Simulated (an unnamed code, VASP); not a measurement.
# PtSe2: VASP beside the unnamed code, part 2 of 2

One calculation is typed for both programs; each brings its own data sets. How far apart do they land? The cell is taken from a series of runs on this material, whose earlier steps may have relaxed, scaled, displaced or heated it; both programs get it as it stands.

VASP 6.6.1 and the unnamed code.

So far: Starting point; the unnamed code: zone-centre phonons, PBE.

### Step 3. VASP: zone-centre phonons, PBE

Level of this step: PBE; plane waves and PAW (Pt, Se) (VASP).

The same cell, functional, mesh and smearing now go to VASP, with its own data sets.

Lines of VASP's logs that name or quote its potential files are left out.

INCAR

```
SYSTEM = PtSe2
PREC = Accurate
ENCUT = 500
EDIFF = 1E-08
NELM = 120
ISMEAR = 1
SIGMA = 0.2
LREAL = .FALSE.
ALGO = Normal
GGA = PE
NBANDS = 17
LASPH = .TRUE.
LORBIT = 11
LWAVE = .FALSE.
LCHARG = .FALSE.
ISIF = 2
LDIPOL = .TRUE.
IDIPOL = 3
DIPOL = 0.5 0.5 0.328
LVHAR = .TRUE.
IBRION = 8
GGA_COMPAT = .FALSE.
NELMDL = -8
KPAR = 2
```

POSCAR

```
PtSe2
1.0
    3.5629392304      0.0000000000      0.0000000000
   -1.7814696152      3.0855958857      0.0000000000
    0.0000000000      0.0000000000     30.4600000000
Pt Se
1 2
Direct
    0.3333333333      0.6666666667      0.3282994091
    0.6666666666      0.3333333334      0.3780927269
    0.6666666666      0.3333333334      0.2785060913
```

KPOINTS

```
Automatic mesh
0
Gamma
15 15 1
0 0 0
```

The projector-augmented-wave data sets are Pt and Se (PBE family, release 64).

Command:

```bash
mpirun -np 2 vasp_std
```

Numbers of over 12 decimals in the logs are rounded to 6 here.

Log:

```text
[banner, memory and clock lines left out]
running    2 mpi-ranks, on    1 nodes
 distrk:  each k-point on    1 cores,    2 groups
 distr:  one band on    1 cores,    1 groups

 POSCAR found type information on POSCAR PtSe
 POSCAR found :  2 types and       3 ions
 LDA part: xc-table for (Slater+PW92), standard interpolation
 POSCAR, INCAR and KPOINTS ok, starting setup
 FFT: planning ... GRIDC
 FFT: planning ... GRID_SOFT
 FFT: planning ... GRID
 WAVECAR not read
 entering main loop
       N       E                     dE             d eps       ncg     rms          rms(c)
DAV:   1     0.170651349147E+03    0.17065E+03   -0.67662E+03   918   0.880E+02
DAV:   2     0.521709258025E+01   -0.16543E+03   -0.15783E+03  1515   0.158E+02
DAV:   3    -0.131764073439E+02   -0.18393E+02   -0.18111E+02  1148   0.662E+01
DAV:   4    -0.135030721706E+02   -0.32666E+00   -0.32508E+00  1188   0.102E+01
DAV:   5    -0.135082866907E+02   -0.52145E-02   -0.52123E-02  1282   0.126E+00
DAV:   6    -0.135084292451E+02   -0.14255E-03   -0.14255E-03  1266   0.188E-01
DAV:   7    -0.135084335889E+02   -0.43439E-05   -0.43439E-05  1403   0.260E-02
DAV:   8    -0.135084336512E+02   -0.62219E-07   -0.62188E-07  1305   0.255E-03    0.130E+01
DAV:   9    -0.131344760918E+02    0.37396E+00   -0.39138E+00  1219   0.163E+01    0.843E+00
DAV:  10    -0.130513719634E+02    0.83104E-01   -0.19537E+00  1116   0.131E+01    0.353E+00
DAV:  11    -0.129166150070E+02    0.13476E+00   -0.36083E-01  1070   0.540E+00    0.412E-01
DAV:  12    -0.129170016152E+02   -0.38661E-03   -0.29102E-02  1158   0.116E+00    0.212E-01
DAV:  13    -0.129169051373E+02    0.96478E-04   -0.97008E-04  1215   0.224E-01    0.125E-01
DAV:  14    -0.129168621806E+02    0.42957E-04   -0.14725E-04  1198   0.832E-02    0.473E-02
[...]
DAV:  22    -0.129169339964E+02   -0.23073E-05   -0.70360E-08   982   0.123E-03    0.182E-04
DAV:  23    -0.129169349304E+02   -0.93407E-06   -0.18307E-08   969   0.295E-04    0.149E-04
DAV:  24    -0.129169355568E+02   -0.62640E-06   -0.17754E-08   932   0.261E-04    0.118E-04
DAV:  25    -0.129169356780E+02   -0.12116E-06   -0.17967E-10  1019   0.141E-04    0.378E-05
DAV:  26    -0.129169358707E+02   -0.19271E-06   -0.12028E-09   937   0.103E-04    0.313E-05
DAV:  27    -0.129169358984E+02   -0.27660E-07    0.62704E-10   980   0.648E-05    0.192E-05
DAV:  28    -0.129169359474E+02   -0.49078E-07    0.56789E-10   920   0.450E-05    0.146E-05
DAV:  29    -0.129169359528E+02   -0.53403E-08    0.80384E-10   951   0.234E-05
   1 F= -.12916936E+02 E0= -.12919293E+02  d E =0.707187E-02
 Linear response reoptimize wavefunctions to high precision
DAV:   1    -0.129169359570E+02   -0.42780E-08    0.79220E-10   775   0.169E-05
DAV:   2    -0.129169359570E+02    0.42746E-10    0.83804E-10   967   0.406E-06
 Linear response DOF=           4
 Linear response progress:
  Degree of freedom:   1/  4
       N       E                     dE             d eps       ncg     rms          rms(c)
RMM:   1    -0.256248998716E+00   -0.25625E+00   -0.27634E-01  6922   0.326E+00
RMM:   2    -0.250907453398E+00    0.53415E-02   -0.71103E-03  5947   0.486E-01    0.182E-01
RMM:   3    -0.250938053448E+00   -0.30600E-04   -0.37050E-04  5892   0.114E-01    0.110E-01
RMM:   4    -0.251569746286E+00   -0.63169E-03   -0.55191E-04  6155   0.128E-01    0.225E-02
RMM:   5    -0.251540474473E+00    0.29272E-04   -0.32130E-05  6167   0.351E-02    0.857E-03
RMM:   6    -0.251540600719E+00   -0.12625E-06   -0.47720E-06  6333   0.114E-02    0.165E-03
RMM:   7    -0.251527372069E+00    0.13229E-04   -0.43694E-06  6570   0.530E-03    0.991E-04
RMM:   8    -0.251519202477E+00    0.81696E-05   -0.35095E-06  6418   0.161E-03    0.176E-04
RMM:   9    -0.251517883885E+00    0.13186E-05   -0.81527E-07  6948   0.432E-04    0.871E-05
RMM:  10    -0.251517178619E+00    0.70527E-06   -0.27949E-07  6680   0.188E-04    0.251E-05
RMM:  11    -0.251517490701E+00   -0.31208E-06   -0.14846E-07  7190   0.728E-05    0.149E-05
RMM:  12    -0.251517710384E+00   -0.21968E-06    0.26839E-09  6851   0.477E-05    0.377E-06
RMM:  13    -0.251517774338E+00   -0.63954E-07   -0.59195E-09  7067   0.376E-05    0.140E-06
RMM:  14    -0.251517757363E+00    0.16975E-07   -0.61647E-09  6608   0.323E-05    0.468E-07
RMM:  15    -0.251517757741E+00   -0.37855E-09   -0.35389E-10  5585   0.314E-05    0.172E-07
 first order change of Fermi-energy  -0.16966E-04
 force on displaced ion       1 direction 1 :  -4.835  -0.001   0.000
 Linear response progress:
  Degree of freedom:   2/  4
       N       E                     dE             d eps       ncg     rms          rms(c)
RMM:   1    -0.327833773717E+00   -0.32783E+00   -0.39909E-01  2266   0.355E+00
RMM:   2    -0.306648564051E+00    0.21185E-01   -0.17340E-02  1595   0.761E-01    0.664E-01
RMM:   3    -0.327882996790E+00   -0.21234E-01   -0.12619E-01  1737   0.120E+00    0.928E-01
RMM:   4    -0.277392714963E+00    0.50490E-01   -0.32429E-02  1579   0.664E-01    0.126E-01
RMM:   5    -0.277514754480E+00   -0.12204E-03   -0.15482E-03  1608   0.172E-01    0.368E-02
RMM:   6    -0.277670833194E+00   -0.15608E-03   -0.42124E-05  1628   0.309E-02    0.228E-02
RMM:   7    -0.277783243608E+00   -0.11241E-03   -0.13756E-05  1639   0.188E-02    0.481E-03
RMM:   8    -0.277798660010E+00   -0.15416E-04   -0.14698E-06  1632   0.461E-03    0.318E-03
RMM:   9    -0.277842035082E+00   -0.43375E-04   -0.50724E-06  1596   0.735E-03    0.169E-03
RMM:  10    -0.277859192733E+00   -0.17158E-04   -0.14605E-06  1656   0.301E-03    0.978E-04
RMM:  11    -0.277880538686E+00   -0.21346E-04   -0.48151E-06  1615   0.331E-03    0.510E-04
RMM:  12    -0.277885246565E+00   -0.47079E-05   -0.15032E-05  1677   0.904E-04    0.341E-04
RMM:  13    -0.277894899411E+00   -0.96528E-05   -0.23635E-06  1701   0.175E-03    0.159E-04
RMM:  14    -0.277894441768E+00    0.45764E-06   -0.25268E-06  1725   0.532E-04    0.117E-04
RMM:  15    -0.277892262807E+00    0.21790E-05   -0.89442E-07  1758   0.545E-04    0.596E-05
RMM:  16    -0.277891031756E+00    0.12311E-05   -0.21423E-06  1753   0.312E-04    0.591E-05
RMM:  17    -0.277889298173E+00    0.17336E-05   -0.10440E-06  1744   0.228E-04    0.265E-05
RMM:  18    -0.277888637572E+00    0.66060E-06   -0.24978E-08  1691   0.928E-05    0.715E-06
RMM:  19    -0.277888312616E+00    0.32496E-06   -0.39358E-07  1695   0.746E-05    0.542E-06
RMM:  20    -0.277888250241E+00    0.62376E-07   -0.18625E-07  1668   0.516E-05    0.115E-06
RMM:  21    -0.277888257320E+00   -0.70791E-08   -0.97249E-08  1525   0.399E-05    0.105E-06
 first order change of Fermi-energy   0.31820E+00
 force on displaced ion       1 direction 3 :  -0.000   0.000  -4.618
 Linear response progress:
  Degree of freedom:   3/  4
       N       E                     dE             d eps       ncg     rms          rms(c)
RMM:   1    -0.733193756952E-01   -0.73319E-01    0.49406E-02  9247   0.148E+00
RMM:   2    -0.726116709181E-01    0.70770E-03   -0.20728E-03  5914   0.232E-01    0.914E-02
RMM:   3    -0.725649403523E-01    0.46731E-04   -0.87354E-05  6223   0.516E-02    0.526E-02
RMM:   4    -0.725807848459E-01   -0.15844E-04   -0.27148E-05  6580   0.336E-02    0.767E-03
RMM:   5    -0.725901461936E-01   -0.93613E-05   -0.14145E-06  6849   0.713E-03    0.183E-03
RMM:   6    -0.725894859111E-01    0.66028E-06    0.31959E-07  6974   0.220E-03    0.103E-03
RMM:   7    -0.725892874172E-01    0.19849E-06   -0.42291E-07  6889   0.918E-04    0.424E-04
RMM:   8    -0.725888338369E-01    0.45358E-06    0.33649E-07  6863   0.476E-04    0.796E-05
RMM:   9    -0.725889105040E-01   -0.76667E-07    0.44060E-08  7077   0.133E-04    0.357E-05
RMM:  10    -0.725889676222E-01   -0.57118E-07    0.26906E-08  6946   0.730E-05    0.169E-05
RMM:  11    -0.725890015051E-01   -0.33883E-07    0.12225E-08  6935   0.536E-05    0.446E-06
RMM:  12    -0.725890078660E-01   -0.63609E-08   -0.27462E-09  7057   0.384E-05    0.200E-06
 first order change of Fermi-energy   0.46424E-04
 force on displaced ion       2 direction 1 :  -2.809   0.000   0.001
 Linear response progress:
  Degree of freedom:   4/  4
       N       E                     dE             d eps       ncg     rms          rms(c)
RMM:   1    -0.121021655349E+00   -0.12102E+00    0.11043E-01  2524   0.166E+00
RMM:   2    -0.116361964016E+00    0.46597E-02   -0.47270E-03  1600   0.462E-01    0.339E-01
RMM:   3    -0.121278220990E+00   -0.49163E-02   -0.28471E-02  1710   0.575E-01    0.465E-01
RMM:   4    -0.109921092486E+00    0.11357E-01   -0.68903E-03  1647   0.314E-01    0.114E-01
RMM:   5    -0.109860045438E+00    0.61047E-04   -0.39734E-04  1618   0.883E-02    0.214E-02
RMM:   6    -0.109992552317E+00   -0.13251E-03   -0.94101E-06  1636   0.159E-02    0.983E-03
RMM:   7    -0.110100575622E+00   -0.10802E-03   -0.32028E-06  1620   0.793E-03    0.298E-03
RMM:   8    -0.110139194981E+00   -0.38619E-04   -0.66801E-07  1640   0.301E-03    0.191E-03
RMM:   9    -0.110176894118E+00   -0.37699E-04   -0.10534E-06  1601   0.339E-03    0.120E-03
RMM:  10    -0.110216480140E+00   -0.39586E-04   -0.12569E-06  1639   0.276E-03    0.628E-04
RMM:  11    -0.110243064149E+00   -0.26584E-04   -0.20736E-06  1585   0.196E-03    0.287E-04
RMM:  12    -0.110246113547E+00   -0.30494E-05   -0.32177E-06  1702   0.668E-04    0.200E-04
RMM:  13    -0.110251452102E+00   -0.53386E-05   -0.36461E-07  1706   0.109E-03    0.941E-05
RMM:  14    -0.110250864756E+00    0.58735E-06   -0.13976E-06  1727   0.381E-04    0.669E-05
[...]
RMM:  19    -0.110247496778E+00    0.18354E-06   -0.13692E-07  1705   0.662E-05    0.287E-06
RMM:  20    -0.110247463546E+00    0.33232E-07   -0.27591E-08  1638   0.555E-05    0.138E-06
RMM:  21    -0.110247499989E+00   -0.36443E-07   -0.19806E-08  1537   0.472E-05    0.113E-06
RMM:  22    -0.110247544117E+00   -0.44127E-07    0.11807E-08  1530   0.460E-05    0.830E-07
RMM:  23    -0.110247622567E+00   -0.78450E-07    0.10836E-08  1537   0.453E-05    0.703E-07
RMM:  24    -0.110247656005E+00   -0.33439E-07    0.14214E-08  1433   0.443E-05    0.259E-07
RMM:  25    -0.110247668638E+00   -0.12632E-07    0.17325E-08  1400   0.441E-05    0.141E-07
RMM:  26    -0.110247675926E+00   -0.72887E-08    0.21243E-08  1357   0.439E-05    0.868E-08
 first order change of Fermi-energy  -0.51954E+00
 force on displaced ion       2 direction 3 :  -0.000   0.000  -7.568
 Linear response finished
```

From OUTCAR (step 3):

```text
ion  position               nearest neighbor table
   1  0.333  0.667  0.328-   3 2.56   2 2.56   3 2.56   2 2.56   3 2.56   2 2.56
   2  0.667  0.333  0.378-   1 2.56   1 2.56   1 2.56
   3  0.667  0.333  0.279-   1 2.56   1 2.56   1 2.56

  LATTYP: Found a hexagonal cell.
 ALAT       =     3.5629392304
 C/A-ratio  =     8.5491213940

 Subroutine GETGRP returns: Found 12 space group operations
 (whereof  6 operations were pure point group operations)

The static configuration has the point symmetry C_3v.
 The point group associated with its full space group is D_3h.

 Found     27 irreducible k-points:

   k-points           NKPTS =     27   k-points in BZ     NKDIM =     27   number of bands    NBANDS=     17

   dimension x,y,z NGX =    28 NGY =   28 NGZ =  224
   dimension x,y,z NGXF=    56 NGYF=   56 NGZF=  448

   ENCUT  =  500.0 eV  36.75 Ry    6.06 a.u.   6.50  6.50 55.54*2*pi/ulx,y,z

   NELECT =      22.0000    total number of electrons

 k-points in reciprocal lattice and weights: Automatic mesh
   0.00000000  0.00000000  0.00000000       0.004
   0.06666667  0.00000000  0.00000000       0.027
   0.13333333  0.00000000  0.00000000       0.027
   0.20000000  0.00000000  0.00000000       0.027
   0.26666667  0.00000000  0.00000000       0.027
   0.33333333 -0.00000000  0.00000000       0.027
   0.40000000  0.00000000  0.00000000       0.027
   0.46666667  0.00000000  0.00000000       0.027
   0.06666667  0.06666667  0.00000000       0.027
[...]
0.33333333  0.26666667  0.00000000       0.053
   0.33333333  0.33333333  0.00000000       0.009

 dipolmoment           0.000000      0.000000      0.000000 electrons x Angstroem

 average (electrostatic) potential at core
       1 -77.3277       2 -62.0199       3 -62.0199

  Total        0.8323960      0.8323960     -0.0102975     -0.0000000      0.0000000      0.0000000
  in kB        3.9825682      3.9825682     -0.0492680     -0.0000000      0.0000000      0.0000000
  external PRESSURE =       2.6386228 kB  Pullay stress =       0.0000000 kB

  energy-cutoff  :      500.00
  volume of cell :      334.87
      direct lattice vectors                 reciprocal lattice vectors
     3.562939230  0.000000000  0.000000000     0.280667150  0.162043255  0.000000000
    -1.781469615  3.085595886  0.000000000     0.000000000  0.324086509  0.000000000
     0.000000000  0.000000000 30.460000000     0.000000000  0.000000000  0.032829941

 POSITION                                       TOTAL-FORCE (eV/Angst)
 -----------------------------------------------------------------------------------
     -0.00000      2.05706     10.00000         0.000000     -0.000000     -0.000000
      1.78147      1.02853     11.51670        -0.000000      0.000000      0.000817
      1.78147      1.02853      8.48330        -0.000000      0.000000     -0.000817
 -----------------------------------------------------------------------------------
    total drift:                                0.000001     -0.000000     -0.000009

 Eigenvectors and eigenvalues of the dynamical matrix
 ----------------------------------------------------

   1 f  =    5.859692 THz    36.817531 2PiTHz  195.458285 cm-1    24.233728 meV
             X         Y         Z           dx          dy          dz
     -0.000000  2.057064 10.000000    -0.000000    0.000000   -0.000000
      1.781470  1.028532 11.516704    -0.000000    0.000000   -0.707107
      1.781470  1.028532  8.483296     0.000000   -0.000000    0.707107

   2 f  =    4.314485 THz    27.108711 2PiTHz  143.915739 cm-1    17.843269 meV
             X         Y         Z           dx          dy          dz
     -0.000000  2.057064 10.000000    -0.000000    0.000000    0.567642
      1.781470  1.028532 11.516704     0.000000   -0.000000   -0.582144
      1.781470  1.028532  8.483296     0.000000   -0.000000   -0.582144

   3 f  =    3.679080 THz    23.116340 2PiTHz  122.720893 cm-1    15.215445 meV
             X         Y         Z           dx          dy          dz
     -0.000000  2.057064 10.000000    -0.000003    0.668941   -0.000000
      1.781470  1.028532 11.516704     0.000002   -0.525603   -0.000000
      1.781470  1.028532  8.483296     0.000002   -0.525603   -0.000000

   4 f  =    3.679080 THz    23.116340 2PiTHz  122.720893 cm-1    15.215445 meV
             X         Y         Z           dx          dy          dz
     -0.000000  2.057064 10.000000    -0.668941   -0.000003   -0.000000
      1.781470  1.028532 11.516704     0.525603    0.000002    0.000000
      1.781470  1.028532  8.483296     0.525603    0.000002    0.000000

   5 f  =    3.147903 THz    19.778860 2PiTHz  105.002751 cm-1    13.018676 meV
             X         Y         Z           dx          dy          dz
     -0.000000  2.057064 10.000000    -0.000000    0.000000    0.000000
      1.781470  1.028532 11.516704     0.000001   -0.707107   -0.000000
      1.781470  1.028532  8.483296    -0.000001    0.707107    0.000000

   6 f  =    3.147903 THz    19.778860 2PiTHz  105.002751 cm-1    13.018676 meV
             X         Y         Z           dx          dy          dz
     -0.000000  2.057064 10.000000    -0.000000    0.000000   -0.000000
      1.781470  1.028532 11.516704     0.707107    0.000001   -0.000000
      1.781470  1.028532  8.483296    -0.707107   -0.000001   -0.000000

   7 f/i=    0.000431 THz     0.002709 2PiTHz    0.014383 cm-1     0.001783 meV
             X         Y         Z           dx          dy          dz
     -0.000000  2.057064 10.000000     0.441189    0.598222    0.000000
      1.781470  1.028532 11.516704     0.280753    0.380682    0.000000
      1.781470  1.028532  8.483296     0.280753    0.380682    0.000000

   8 f/i=    0.000431 THz     0.002709 2PiTHz    0.014383 cm-1     0.001783 meV
             X         Y         Z           dx          dy          dz
     -0.000000  2.057064 10.000000     0.598222   -0.441189    0.000000
      1.781470  1.028532 11.516704     0.380682   -0.280753    0.000000
      1.781470  1.028532  8.483296     0.380682   -0.280753    0.000000

   9 f/i=    0.559796 THz     3.517301 2PiTHz   18.672779 cm-1     2.315128 meV
             X         Y         Z           dx          dy          dz
     -0.000000  2.057064 10.000000     0.000000    0.000000   -0.823276
      1.781470  1.028532 11.516704     0.000000    0.000000   -0.401383
      1.781470  1.028532  8.483296     0.000000    0.000000   -0.401383

 ELASTIC MODULI CONTR FROM IONIC RELAXATION (kBar)
 Direction    XX          YY          ZZ          XY          YZ          ZX
 --------------------------------------------------------------------------------
 XX        -171.8220    -97.3695   -188.0932     -0.0000      0.0000     -0.0000
 YY         -97.3695   -171.8220   -188.0932     -0.0000     -0.0000      0.0000
 ZZ        -188.0932   -188.0932   -262.8542     -0.0000     -0.0000      0.0000
 XY          -0.0000     -0.0000     -0.0000    -37.2263      0.0000      0.0000
 YZ           0.0000     -0.0000     -0.0000      0.0000    -65.2882     -0.0000
 ZX          -0.0000      0.0000      0.0000      0.0000     -0.0000    -69.3279
 --------------------------------------------------------------------------------

 vacuum level on the upper side and lower side of the slab         2.020         2.020
```

Energies printed during the response cycles are not total energies of the cell.

### Step 4. Differences

Known differences besides the potentials themselves: the unnamed code cuts the interaction across the vacuum, VASP repeats the sheet with a dipole correction (LDIPOL); the data sets hold 50 valence electrons in the unnamed code (on its PAW soft_1 files) and 22 in VASP; the cutoff is 420 eV in the unnamed code and 500 eV in VASP. Total energies have different zeros and are not compared.

The two programs side by side:

```csv
quantity,unnamed code,VASP,difference
frequency 1 of the sorted lists (cm⁻¹),0.0,-18.7,+18.7
```

That frequency is where the two lists differ most. Here are all the zone-centre modes by rising frequency (cm⁻¹; imaginary ones negative). Three are rigid translations and should lie at zero:

```csv
program,modes
unnamed code,"0.0, 0.0, 0.0, 104.2, 104.2, 121.5, 121.5, 137.5, 194.6"
VASP,"-18.7, 0.0, 0.0, 105.0, 105.0, 122.7, 122.7, 143.9, 195.5"
```

Not compared: the zone-centre modes one by one (VASP has an acoustic mode far from zero). Where the cell holds vacuum, a pressure given here is an average over it and none of the material.

### Step 5. Results

| Quantity | Value |
| --- | --- |
| difference in frequency 1 of the sorted lists (zone-centre phonons, PBE) | 19 cm⁻¹ |

In words: The difference in frequency 1 of the sorted lists is 19 cm⁻¹ (zone-centre phonons, PBE). The data sets hold unlike numbers of valence electrons (50 in the unnamed code and 22 in VASP), so part of the differences may come from the potentials. What causes the difference of the zone-centre phonons, PBE pair stays open here. 1 further pair of this series is not shown here. Such differences can come from data sets, numerical settings and the points named under the comparisons, not from the functional's error against experiment.

### Going back: the dipole correction in a response run

The input of VASP's phonon run in step 3 combines linear response (IBRION = 8) with the dipole correction (LDIPOL). VASP doesn't warn of that, but in this version the combination can spoil the modes that move atoms along the normal. The modes show it: a free slab can be moved in any direction at no cost, so three of them must be zero, yet only two lie within 10 cm⁻¹ of zero.

The rerun leaves the dipole correction out. Changes to INCAR:

```diff
-LDIPOL = .TRUE.
-IDIPOL = 3
-DIPOL = 0.5 0.5 0.328
-LVHAR = .TRUE.
-KPAR = 2
+KPAR = 4
```

KPAR shares the k points among the ranks. Before and after:

| run | LDIPOL |
| --- | --- |
| first run | on |
| rerun | off |
| finite displacements | on |

The modes in cm⁻¹, with imaginary ones negative and each column sorted, so that a row need not be the same vibration throughout:

| no. | first run | rerun | finite displacements | unnamed code, unchanged |
| --- | --- | --- | --- | --- |
| 1 | -18.7 | 0.0 | -0.1 | 0.0 |
| 2 | 0.0 | 0.0 | -0.1 | 0.0 |
| 3 | 0.0 | 0.0 | 0.0 | 0.0 |
| 4 | 105.0 | 105.0 | 104.8 | 104.2 |
| 5 | 105.0 | 105.0 | 104.8 | 104.2 |
| 6 | 122.7 | 122.7 | 122.9 | 121.5 |
| 7 | 122.7 | 122.7 | 122.9 | 121.5 |
| 8 | 143.9 | 138.8 | 137.7 | 137.5 |
| 9 | 195.5 | 195.1 | 195.1 | 194.6 |

Finite displacements (IBRION = 6) are an independent check, and do work with the dipole correction. Row by row, the rerun and that check differ by at most 1.1 cm⁻¹. The first run was on 2 MPI ranks of AMD EPYC 9R45 (Zen 5), shared host. The new runs used another build of VASP 6.6.1, on 4 MPI ranks of AMD EPYC (Zen 3) in a virtual machine, shared host.

Row by row, the first run and the rerun differ most at no. 1 (-18.7 against 0.0 cm⁻¹) and no. 8 (143.9 against 138.8 cm⁻¹). Row by row, the rerun and the unnamed code differ by at most 1.3 cm⁻¹. These values supersede the first ones. Other numbers and conclusions above still rest on the first settings, and may be off too.

[Lines on the potential files, build, host, timing and source positions are cut from VASP's logs without a mark.]

[Logs are printed without paths, hosts, clocks, repeated set-up lines and the standing remarks that a program may print on its own settings, such as how far it seeks lower states.]

[Hosts, paths, dates, database ids (printed as entryN), source tags and the programs' standing remarks are cut or masked in the printed files.]

[VASP runs that did not converge can be left out without a line of their own.]
